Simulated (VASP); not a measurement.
# PbS (F-43m) in VASP: notebook, part 2 of 4

VASP 6.6.1. The steps go on from the part before.

### 3 G0W0 quasiparticle levels, PBE

POSCAR

```
PbS
1.0
    0.0000000000      3.3009775035      3.3009775035
    3.3009775035      0.0000000000      3.3009775035
    3.3009775035      3.3009775035      0.0000000000
Pb S
1 1
Direct
    0.0000000000      0.0000000000      0.0000000000
    0.2500000000      0.2500000000      0.2500000000
```

INCAR.step1

```
SYSTEM = PbS
  PREC = Accurate
  ENCUT = 500
  EDIFF = 1E-8
  ISMEAR = 0
  SIGMA = 0.01
  LREAL = .False.
  LASPH = .True.
  NELM = 100
  ALGO = Normal
  LWAVE = .True.
  LCHARG = .False.
  GGA = PE
```

INCAR.step2

```
SYSTEM = PbS
  PREC = Accurate
  ENCUT = 500
  EDIFF = 1E-8
  ISMEAR = 0
  SIGMA = 0.01
  LREAL = .False.
  LASPH = .True.
  NELM = 1
  ALGO = Exact
  LWAVE = .True.
  LCHARG = .False.
  GGA = PE
  NBANDS = 106
  LOPTICS = .True.
  ISTART = 1
```

INCAR.step3

```
SYSTEM = PbS
  PREC = Accurate
  ENCUT = 500
  EDIFF = 1E-8
  ISMEAR = 0
  SIGMA = 0.01
  LREAL = .False.
  LASPH = .True.
  ALGO = EVGW0
  LWAVE = .False.
  LCHARG = .False.
  GGA = PE
  NELMGW = 1
  NBANDS = 106
  ENCUTGW = 60.0
  NOMEGA = 48
  PRECFOCK = Fast
  ISTART = 1
  NBANDSGW = 19
```

KPOINTS

```
Automatic mesh
0
Gamma
  2 2 2
  0 0 0
```

Potentials or basis: VASP PAW PBE potentials, release 64 (Pb_d_GW, S_GW).

Started as:

```bash
> cat potpaw_PBE.64/Pb_d_GW/POTCAR potpaw_PBE.64/S_GW/POTCAR > POTCAR
> cp INCAR.step1 INCAR
> mpirun -np 1 vasp_std > vasp.out
> cp INCAR.step2 INCAR
> mpirun -np 1 vasp_std > vasp.out
> cp INCAR.step3 INCAR
> mpirun -np 1 vasp_std > vasp.out
```

OUTCAR:

```text
SYSTEM = PbS
   PREC = Accurate
   ENCUT = 500
   EDIFF = 1E-8
   ISMEAR = 0
   LREAL = .False.
   LASPH = .True.
   GGA = PE
   NELMGW = 1
   ENCUTGW = 60.0
   PRECFOCK = Fast
   ISTART = 1

 ion  position               nearest neighbor table
   1  0.000  0.000  0.000-
   2  0.250  0.250  0.250-

  LATTYP: Found a face centered cubic cell.
 ALAT       =     6.6019550070

  Lattice vectors:

 A1 = (   0.0000000000,   3.3009775035,   3.3009775035)
 A2 = (   3.3009775035,   0.0000000000,   3.3009775035)
 A3 = (   3.3009775035,   3.3009775035,   0.0000000000)

Analysis of symmetry for initial positions (statically):
=====================================================================
 Subroutine PRICEL returns:
 Original cell was already a primitive cell.

 Routine SETGRP: Setting up the symmetry group for a
 face centered cubic supercell.

 Subroutine GETGRP returns: Found 24 space group operations
 (whereof 24 operations were pure point group operations)
 out of a pool of 48 trial point group operations.

The static configuration has the point symmetry T_d .

Analysis of symmetry for dynamics (positions and initial velocities):
=====================================================================
 Subroutine PRICEL returns:
 Original cell was already a primitive cell.

 Routine SETGRP: Setting up the symmetry group for a
 face centered cubic supercell.

 Subroutine GETGRP returns: Found 24 space group operations
 (whereof 24 operations were pure point group operations)
 out of a pool of 48 trial point group operations.

The dynamic configuration has the point symmetry T_d .

 Subroutine INISYM returns: Found 24 space group operations
 (whereof 24 operations are pure point group operations),
 and found     1 'primitive' translations

----------------------------------------------------------------------------------------

                                     Primitive cell

  volume of cell :      71.9379

  direct lattice vectors                    reciprocal lattice vectors
     0.000000000  3.300977503  3.300977503    -0.151470284  0.151470284  0.151470284
     3.300977503  0.000000000  3.300977503     0.151470284 -0.151470284  0.151470284
     3.300977503  3.300977503  0.000000000     0.151470284  0.151470284 -0.151470284

  length of vectors
     4.668287155  4.668287155  4.668287155     0.262354228  0.262354228  0.262354228

  position of ions in fractional coordinates (direct lattice)
     0.000000000  0.000000000  0.000000000
     0.250000000  0.250000000  0.250000000

  ion indices of the primitive-cell ions
   primitive index   ion index
                 1           1
                 2           2

----------------------------------------------------------------------------------------

 KPOINTS: Automatic mesh

Automatic generation of k-mesh.
 Grid dimensions read from file:
 generate k-points for:    2    2    2

 Generating k-lattice:

  Cartesian coordinates                     Fractional coordinates (reciprocal lattice)
    -0.075735142  0.075735142  0.075735142     0.500000000  0.000000000  0.000000000
     0.075735142 -0.075735142  0.075735142     0.000000000  0.500000000  0.000000000
     0.075735142  0.075735142 -0.075735142     0.000000000  0.000000000  0.500000000

  Length of vectors
     0.131177114  0.131177114  0.131177114

  Shift w.r.t. Gamma in fractional coordinates (k-lattice)
     0.000000000  0.000000000  0.000000000

 Subroutine IBZKPT returns following result:
 ===========================================

 Found      3 irreducible k-points:

 Following reciprocal coordinates:
            Coordinates               Weight
  0.000000  0.000000  0.000000      1.000000
  0.500000  0.000000  0.000000      4.000000
  0.500000  0.500000  0.000000      3.000000
   k-points           NKPTS =      3   k-points in BZ     NKDIM =      8   number of bands    NBANDS=    106
   number of dos      NEDOS =    301   number of ions     NIONS =      2
   total plane-waves  NPLWV =  46656
   dimension x,y,z NGX =    36 NGY =   36 NGZ =   36
   dimension x,y,z NGXF=    72 NGYF=   72 NGZF=   72
   ions per type =               1   1
   NGX,Y,Z   is equivalent  to a cutoff of  12.82, 12.82, 12.82 a.u.
   NGXF,Y,Z  is equivalent  to a cutoff of  25.64, 25.64, 25.64 a.u.
 SYSTEM =  PbS
   PREC   = accura    normal or accurate (medium, high low for compatibility)
   ISTART =      1    job   : 0-new  1-cont  2-samecut
   ICHARG =      0    charge: 1-file 2-atom 10-const
   ISPIN  =      1    spin polarized calculation?
   LNONCOLLINEAR =      F non collinear calculations
   LSORBIT =      F    spin-orbit coupling
   LASPH  =      T    aspherical Exc in radial PAW
   ENCUT  =  500.0 eV  36.75 Ry    6.06 a.u.   8.51  8.51  8.51*2*pi/ulx,y,z
   NELM   =     60;   NELMIN=  2; NELMDL=  0     # of ELM steps
   EDIFF  = 0.1E-07   stopping-criterion for ELM
   LREAL  =      F    real-space projection
   EDIFFG = 0.1E-06   stopping-criterion for IOM
   NSW    =      0    number of steps for IOM
   IBRION =     -1    ionic relax: 0-MD 1-quasi-New 2-CG
   NFREE  =      0    steps in history (QN), initial steepest desc. (CG)
   ISIF   =      0    stress and relaxation
   ISYM   =      3    0-nonsym 1-usesym 2-fastsym
   POTIM  = 0.5000    time-step for ionic-motion
   TEBEG  =    0.0;   TEEND  =   0.0 temperature during run
   PSTRESS=    0.0 pullay stress
   NELECT =      22.0000    total number of electrons
   NUPDOWN=      -1.0000    fix difference up-down
   EMIN   =  10.00;   EMAX   =-10.00  energy-range for DOS
   EFERMI =   0.00;   METHOD = LEGACY
   ISMEAR =     0;   SIGMA  =   0.01  broadening in eV -4-tet -1-fermi 0-gaus
   EFERMI_NEDOS =   21; number of points for ismear=-14 and -15
   IALGO  =     38    algorithm
   IMIX   =      4    mixing-type and parameters
     AMIX     =   0.40;   BMIX     =  1.00
     AMIX_MAG =   1.60;   BMIX_MAG =  1.00
  volume/ion in A,a.u.               =      35.97       242.73
  Fermi-wavevector in a.u.,A,eV,Ry     =   1.102969  2.084308 16.552029  1.216540
  Thomas-Fermi vector in A             =   2.239420
   LORBIT       =      0    0 simple, 1 ext, 2 COOP (PROOUT), +10 PAW based schemes
   GGA     = PE    functional components
   LHFCALC =     T    Hartree Fock is set to
   PRECFOCK=fast      Normal, Fast or Accurate (Low or Medium for compatibility)
   ENCUT4O =  -1.0   cutoff for four orbital integrals eV
   NKREDX  =     1    reduce k-point grid by
   NKREDY  =     1    reduce k-point grid by
   NKREDZ  =     1    reduce k-point grid by
   AEXX    =    1.0000 exact exchange contribution
   HFSCREEN=    0.0000 screening length (either q_TF or 0.3 A-1)
   HFSCREENC=   0.0000 screening length for correlation (either q_TF or 0.3 A-1)
   ENCUTFOCK=  -1.0 apply spherical cutoff to Coloumb kernel
   IVDW    =     0    specifies the selected vdW correction
   LEPSILON=     F    determine dielectric tensor
   LRPA    =     F    only Hartree local field effects (RPA)
   LRPAFORCE           =     F    calculate RPA forces
   ENCUTGW             =  60.0    cutoff for response function in eV
   ENCUTGWSOFT         =  48.0    soft cutoff for Coulomb kernel in GW response function in eV
   ENCUTLF             =  -1.0    cutoff for local field effects
   NELMGW              =     1    number of iterations in solving QP/BSE equation
   NELMHF              =     1    number of iterations in the inner HF iteration
   NKREDLFX            =     1    NKREDLFY  =   1   NKREDLFZ  =   1
 non-spin polarized calculation
 Gauss-broadening in eV      SIGMA  =   0.01
  energy-cutoff  :      500.00
  volume of cell :       71.94
 maximum number of plane-waves:      1850
 NGX is ok and might be reduce to    36
  NGX = 20; NGY = 20; NGZ = 20
   NGX = 17   NGY = 17   NGZ = 17
 maximum number of plane-waves:        80
 NGX is ok and might be reduce to    14

 QP shifts <psi_nk| G(iteration)W_0 |psi_nk>: iteration 1
 for sc-GW calculations column KS-energies equals QP-energies in previous step
 and V_xc(KS)=  KS-energies - (<T + V_ion + V_H > + <T+V_H+V_ion>^1  + <V_x>^1)

 k-point   1 :       0.0000    0.0000    0.0000
  band No.  KS-energies  QP-energies   sigma(KS)   V_xc(KS)     V^pw_x(r,r')   Z            occupation Imag(sigma)

      1    -137.9328    -166.2493     -30.0655       5.4456     -36.1871       0.7974       2.0000       1.1716
      2     -15.2557     -24.4346     -21.1052      -9.8747     -25.3418       0.8173       2.0000       1.1158
      3     -15.2557     -24.4346     -21.1052      -9.8747     -25.3418       0.8173       2.0000       1.1158
      4     -15.2557     -24.4346     -21.1052      -9.8747     -25.3418       0.8173       2.0000       1.1158
      5     -15.2186     -24.4145     -21.1141      -9.8508     -25.3135       0.8164       2.0000       1.0818
      6     -15.2186     -24.4145     -21.1141      -9.8508     -25.3135       0.8164       2.0000       1.0818
[... 11 lines left out ...]
     18      11.0056      11.5731      -5.5301      -6.1815      -1.9195       0.8711       0.0000      -0.9527
     19      11.0056      11.5731      -5.5301      -6.1815      -1.9195       0.8711       0.0000      -0.9527

 k-point   2 :       0.5000    0.0000    0.0000
  band No.  KS-energies  QP-energies   sigma(KS)   V_xc(KS)     V^pw_x(r,r')   Z            occupation Imag(sigma)

      1    -137.9329    -166.3375     -30.0654       5.4453     -36.1871       0.7999       2.0000       1.1716
      2     -15.2867     -24.3432     -21.0018      -9.9163     -25.2944       0.8170       2.0000       1.1546
      3     -15.2456     -24.4215     -21.1127      -9.8719     -25.3415       0.8163       2.0000       1.1076
      4     -15.2456     -24.4215     -21.1127      -9.8719     -25.3415       0.8163       2.0000       1.1076
      5     -15.2141     -24.3879     -21.1240      -9.8554     -25.3260       0.8141       2.0000       1.0810
      6     -15.2141     -24.3879     -21.1240      -9.8554     -25.3260       0.8141       2.0000       1.0810
[... 11 lines left out ...]
     18      10.1585      11.0728      -7.2501      -8.3200      -3.5991       0.8546       0.0000      -0.9068
     19      11.7713      12.8110      -7.5210      -8.7364      -3.6786       0.8554       0.0000      -0.9915

 k-point   3 :       0.5000    0.5000    0.0000
  band No.  KS-energies  QP-energies   sigma(KS)   V_xc(KS)     V^pw_x(r,r')   Z            occupation Imag(sigma)

      1    -137.9325    -166.2509     -30.0654       5.4480     -36.1869       0.7974       2.0000       1.1716
      2     -15.3107     -24.3381     -20.9603      -9.9251     -25.2731       0.8181       2.0000       1.1726
      3     -15.2281     -24.4036     -21.1257      -9.8680     -25.3445       0.8150       2.0000       1.0955
      4     -15.2281     -24.4036     -21.1257      -9.8680     -25.3445       0.8150       2.0000       1.0955
      5     -15.2281     -24.4036     -21.1257      -9.8680     -25.3445       0.8150       2.0000       1.0955
      6     -15.2092     -24.3723     -21.1268      -9.8533     -25.3249       0.8128       2.0000       1.0782
[... 11 lines left out ...]
     18      11.5162      12.6584      -7.6799      -9.0245      -3.9196       0.8494       0.0000      -0.9111
     19      11.5162      12.6584      -7.6799      -9.0245      -3.9196       0.8494       0.0000      -0.9111
```

Run time: 78 s. Hardware: 1 thread of Intel Xeon 6975P-C, shared host; peak memory 0.66 GiB.

What came out:

* Band gap on the k mesh, mean-field level: 1.30 eV, direct
* Quasiparticle gap: 2.69 eV
* Least direct quasiparticle gap: 2.69 eV

Mean-field levels at points of the mesh, in eV from the valence-band top:
```csv
k point,band 9,band 10,band 11,band 12,band 13,band 14
"(0.00, 0.00, 0.00)",-1.25,-1.25,-1.25,2.97,2.97,2.97
"(0.50, 0.00, 0.00)",-1.76,-1.76,-1.45,3.68,3.68,4.08
"(0.50, 0.50, 0.00)",-2.45,-2.45,0.00,1.30,5.57,5.57
```

Caveat: the k points lie up to 0.82 Å⁻¹ apart; screening cutoff and mesh are small and nothing is extrapolated, so the quasiparticle values aren't converged; spin-orbit coupling is left out, which moves the levels of the heavy elements. A k mesh can miss the band edges.

(Continued in part 3 of 4.)

Checking the settings:

The output of one of the VASP runs behind these results (PbS, GW on PBE, 2×2×2 mesh) holds a warning:

```
Automatic setting of frequency mesh for GW failed. Frequency mesh
properly not suitable for determining QP energies. Consider
increasing number of kpoints.
```

The frequency grid, with NOMEGA = 48 and OMEGAMAX left to VASP, is too coarse for a Kohn–Sham gap of 1.30 eV. The warning speaks of k-points, but it appears when OMEGAMAX/NOMEGA is more than about half the Kohn–Sham gap, and a denser frequency grid ends it on the same k mesh.

So the calculation was run again with these lines in the INCAR, and nothing else changed:

```
NOMEGA = 96
OMEGAMAX = 30
```

The warning no longer appears. A third run, with NOMEGA = 192, tests whether that is enough.

|  | first run | second run | third run |
| --- | --- | --- | --- |
| quasiparticle gap (eV) | 2.69 | 1.83 | 1.81 |

The coarse grid made the gap 0.86 eV wider than the second run's. Refining further moves it by only 0.02 eV, so about 1.81 eV is the value to keep from these settings. The k mesh, the bands and the response cutoff are unchanged, so this says nothing about their convergence.

All runs used VASP 6.6.1, the later ones in a build with local bug fixes that don't change this comparison. The second took 44 s on one core of an Intel Xeon 6975P-C, on a shared host.
